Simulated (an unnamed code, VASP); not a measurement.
# Cross-check of PtS2 between VASP and the unnamed code, part 3 of 3

Wanted: the spread between two codes on one cell, functional and k mesh. The cell is taken from a series of runs on this material, whose earlier steps may have relaxed, scaled, displaced or heated it; both programs get it as it stands.

VASP 6.6.1 and the unnamed code.

So far: unnamed code: zone-centre phonons, PBEsol, pair 1; Side by side; the unnamed code: zone-centre phonons, PBEsol, pair 2; VASP: zone-centre phonons, PBEsol, pair 2; Comparison; the unnamed code: zone-centre phonons, PBEsol, pair 3.

**9. VASP: zone-centre phonons, PBEsol, pair 3**

Level of this step: PBEsol; plane waves and PAW (Pt, S) (VASP).

The same cell, functional and mesh now go to VASP, with its own data sets.

File INCAR:

```
SYSTEM = PtS2
PREC = Accurate
ENCUT = 500
EDIFF = 1E-08
NELM = 120
ISMEAR = 0
SIGMA = 0.01
LREAL = .FALSE.
ALGO = Normal
GGA = PS
NBANDS = 17
LASPH = .TRUE.
LORBIT = 11
LWAVE = .FALSE.
LCHARG = .FALSE.
ISIF = 2
LDIPOL = .TRUE.
IDIPOL = 3
DIPOL = 0.5 0.5 0.339
LVHAR = .TRUE.
IBRION = 8
GGA_COMPAT = .FALSE.
EFERMI = MIDGAP
NELMDL = -8
KPAR = 2
```

File POSCAR:

```
PtS2
1.0
    3.5358486852      0.0000000000      0.0000000000
   -1.7679243426      3.1233774810      0.0000000000
    0.0000000000      0.0000000000     29.5040000000
Pt S
1 2
Direct
    0.0000000000      0.0000000000      0.3389370933
    0.3313525224      0.6627050449      0.3794888086
    0.6686474776      0.3372949551      0.2983853780
```

File KPOINTS:

```
Automatic mesh
0
Gamma
9 9 1
0 0 0
```

The projector-augmented-wave data sets are Pt and S (PBE family, release 64).

Started as:

```bash
mpirun -np 2 vasp_std
```

Numbers of over 12 decimals in the logs are rounded to 6 here.

Output:

```text
[... set-up lines as in an earlier step ...]
 entering main loop
       N       E                     dE             d eps       ncg     rms          rms(c)
DAV:   1     0.177974381682E+03    0.17797E+03   -0.68863E+03   850   0.885E+02
DAV:   2     0.222204719165E+01   -0.17575E+03   -0.16567E+03  1437   0.166E+02
DAV:   3    -0.179547263491E+02   -0.20177E+02   -0.20063E+02  1110   0.724E+01
DAV:   4    -0.183089113363E+02   -0.35418E+00   -0.35367E+00  1182   0.116E+01
[...]
DAV:  35    -0.169258478834E+02   -0.18062E-07   -0.69622E-10   876   0.124E-04    0.276E-04
DAV:  36    -0.169258478950E+02   -0.11572E-07   -0.59766E-10   931   0.139E-04    0.108E-04
DAV:  37    -0.169258478992E+02   -0.42703E-08    0.12485E-10   935   0.508E-05
   1 F= -.16925848E+02 E0= -.16925848E+02  d E =0.000000E+00
 Linear response reoptimize wavefunctions to high precision
DAV:   1    -0.169258479026E+02   -0.33951E-08    0.12119E-10   849   0.321E-05
DAV:   2    -0.169258479026E+02   -0.10004E-10    0.22540E-10   930   0.951E-06
 Linear response DOF=           6
 Linear response progress:
[...]
RMM:  18    -0.976337376126E-01    0.48207E-09   -0.40748E-07  1452   0.135E-04    0.222E-07
RMM:  19    -0.976337377833E-01   -0.17073E-09   -0.40474E-07  1454   0.135E-04    0.118E-07
RMM:  20    -0.976337377557E-01    0.27590E-10   -0.40837E-07  1414   0.135E-04    0.777E-08
 first order change of Fermi-energy  -0.30928E+00
 force on displaced ion       2 direction 2 :  -0.000  -9.361   0.065
 Linear response progress:
  Degree of freedom:   6/  6
       N       E                     dE             d eps       ncg     rms          rms(c)
RMM:   1    -0.149457203850E+00   -0.14946E+00   -0.29797E-02  2202   0.204E+00
RMM:   2    -0.136531106295E+00    0.12926E-01   -0.58508E-03  1498   0.488E-01    0.307E-01
RMM:   3    -0.134491308866E+00    0.20398E-02   -0.14440E-02  1574   0.447E-01    0.249E-01
RMM:   4    -0.132806477347E+00    0.16848E-02   -0.15855E-03  1484   0.191E-01    0.116E-01
[...]
RMM:  25    -0.133286889297E+00   -0.28871E-07    0.62183E-07  1496   0.133E-04    0.314E-07
RMM:  26    -0.133286905714E+00   -0.16417E-07    0.62054E-07  1511   0.133E-04    0.138E-07
RMM:  27    -0.133286905338E+00    0.37629E-09    0.61938E-07  1480   0.133E-04    0.487E-08
 first order change of Fermi-energy  -0.52061E+00
 force on displaced ion       2 direction 3 :   0.000   0.077 -11.233
 Linear response finished
```

OUTCAR, selected parts (step 9):

```text
  Total       -0.4518726     -1.3456078     -0.0789273      0.0000000      0.0030147      0.0000000
  in kB       -2.2219156     -6.6165263     -0.3880957      0.0000000      0.0148236      0.0000000
  external PRESSURE =      -3.0755125 kB  Pullay stress =       0.0000000 kB

 POSITION                                       TOTAL-FORCE (eV/Angst)
 -----------------------------------------------------------------------------------
      0.00000      0.00000     10.00000         0.000000      0.000000      0.000000
     -0.00000      2.06988     11.19644         0.000000      0.001299     -0.020814
      1.76792      1.05350      8.80356        -0.000000     -0.001299      0.020814
 -----------------------------------------------------------------------------------
    total drift:                                0.000000     -0.000000     -0.000007

[... 1 part as in an earlier step ...]

[... 1 further part left out ...]
```

**10. Differences**

What differs besides the data sets and the points named for the pairs above, as far as they apply: the data sets hold 30 valence electrons in the unnamed code (on its PAW soft_1 files) and 22 in VASP. Total energies have different zeros and are not compared.

The two programs side by side:

| quantity | unnamed code | VASP | difference |
| --- | --- | --- | --- |
| optical mode 1 (cm⁻¹) | 295.4 | 294.7 | +0.24 % |
| optical mode 2 (cm⁻¹) | 300.1 | 299.3 | +0.25 % |
| optical mode 3 (cm⁻¹) | 308.8 | 309.0 | -0.05 % |
| optical mode 4 (cm⁻¹) | 316.0 | 316.1 | -0.04 % |
| optical mode 5 (cm⁻¹) | 325.2 | 327.3 | -0.63 % |
| optical mode 6 (cm⁻¹) | 330.6 | 330.7 | -0.05 % |

Modes are paired by rising frequency, not by their patterns, so a pair may set unlike modes beside each other; they are those without the splitting of longitudinal modes. Where the cell holds vacuum, a pressure given here is an average over it and none of the material.

**11. Results**

- r.m.s. difference of the optical zone-centre modes, each program's sorted by frequency (zone-centre phonons, PBEsol, pair 1): 1.1 cm⁻¹
- difference in optical mode 5 (zone-centre phonons, PBEsol, pair 1): -0.7 %
- r.m.s. difference of the optical zone-centre modes, each program's sorted by frequency (zone-centre phonons, PBEsol, pair 2): 0.97 cm⁻¹
- difference in optical mode 5 (zone-centre phonons, PBEsol, pair 2): -0.6 %
- r.m.s. difference of the optical zone-centre modes, each program's sorted by frequency (zone-centre phonons, PBEsol, pair 3): 0.95 cm⁻¹
- difference in optical mode 5 (zone-centre phonons, PBEsol, pair 3): -0.6 %

The r.m.s. difference of the optical zone-centre modes, each program's sorted by frequency is 1.1 cm⁻¹ (zone-centre phonons, PBEsol, pair 1). The data sets hold unlike numbers of valence electrons (30 in the unnamed code and 22 in VASP), so part of the differences may come from the potentials. Among the rows given in per cent, the largest difference of the zone-centre phonons, PBEsol, pair 1 pair is in optical mode 5, -0.7 %. Among the rows given in per cent, the largest difference of the zone-centre phonons, PBEsol, pair 2 pair is in optical mode 5, -0.6 %. Among the rows given in per cent, the largest difference of the zone-centre phonons, PBEsol, pair 3 pair is in optical mode 5, -0.6 %. 1 further pair of this series is not shown here. How closely two codes agree says nothing of how well the functional describes the real material.

**A check: the dipole correction in a response run**

Steps 2 and 6, named below, aren't in this part.

The input of VASP's phonon run in step 2 combines linear response (IBRION = 8) with the dipole correction (LDIPOL). VASP doesn't warn of that, but in this version the combination can spoil the modes that move atoms along the normal.

The rerun leaves the dipole correction out. Changes to INCAR:

```diff
-LDIPOL = .TRUE.
-IDIPOL = 3
-DIPOL = 0.5 0.5 0.339
-LVHAR = .TRUE.
-KPAR = 2
+KPAR = 8
```

KPAR shares the k points among the ranks. Before and after:

| run | LDIPOL |
| --- | --- |
| first run | on |
| rerun | off |
| finite displacements | on |

The modes in cm⁻¹, with imaginary ones negative and each column sorted, so that a row need not be the same vibration throughout:

| no. | first run | rerun | finite displacements |
| --- | --- | --- | --- |
| 1 | -2.3 | -0.1 | -0.1 |
| 2 | -0.1 | -0.1 | -0.1 |
| 3 | 0.0 | 0.0 | 0.0 |
| 4 | 297.2 | 297.2 | 297.3 |
| 5 | 299.3 | 299.3 | 299.3 |
| 6 | 315.0 | 315.0 | 315.0 |
| 7 | 318.3 | 318.3 | 318.4 |
| 8 | 328.0 | 326.3 | 326.4 |
| 9 | 333.1 | 332.7 | 332.8 |

Finite displacements (IBRION = 6) are an independent check, and do work with the dipole correction. Row by row, the rerun and that check differ by at most 0.1 cm⁻¹. The first run was on 2 MPI ranks of Intel Xeon Platinum 8259CL at 2.50GHz (Skylake/Cascade Lake), shared host. The new runs used another build of VASP 6.6.1, on 8 MPI ranks of AMD EPYC (Zen 3) in a virtual machine, shared host.

Other runs of this study shared this setting, and were rerun too (modes are numbered from the lowest):

| run | quantity | first | rerun |
| --- | --- | --- | --- |
| PBEsol phonon run, first cell vector 3.607 Å (step 6) | mode 1 (cm⁻¹) | -2.0 | -0.1 |
|  | mode 8 (cm⁻¹) | 327.5 | 326.0 |
| PBEsol phonon run, first cell vector 3.536 Å (step 9) | mode 1 (cm⁻¹) | -2.0 | -0.1 |
|  | mode 8 (cm⁻¹) | 327.3 | 325.9 |

Row by row, the first run and the rerun differ by at most 2.2 cm⁻¹. The other numbers above are still those of the first settings.

[Lines on the potential files, build, host, timing and source positions are cut from VASP's logs without a mark.]

[Logs are printed without paths, hosts, clocks, repeated set-up lines and the standing remarks that a program may print on its own settings, such as how far it seeks lower states.]

[Hosts, paths, dates, database ids (printed as entryN), source tags and the programs' standing remarks are cut or masked in the printed files.]

[VASP runs that did not converge can be left out without a line of their own.]
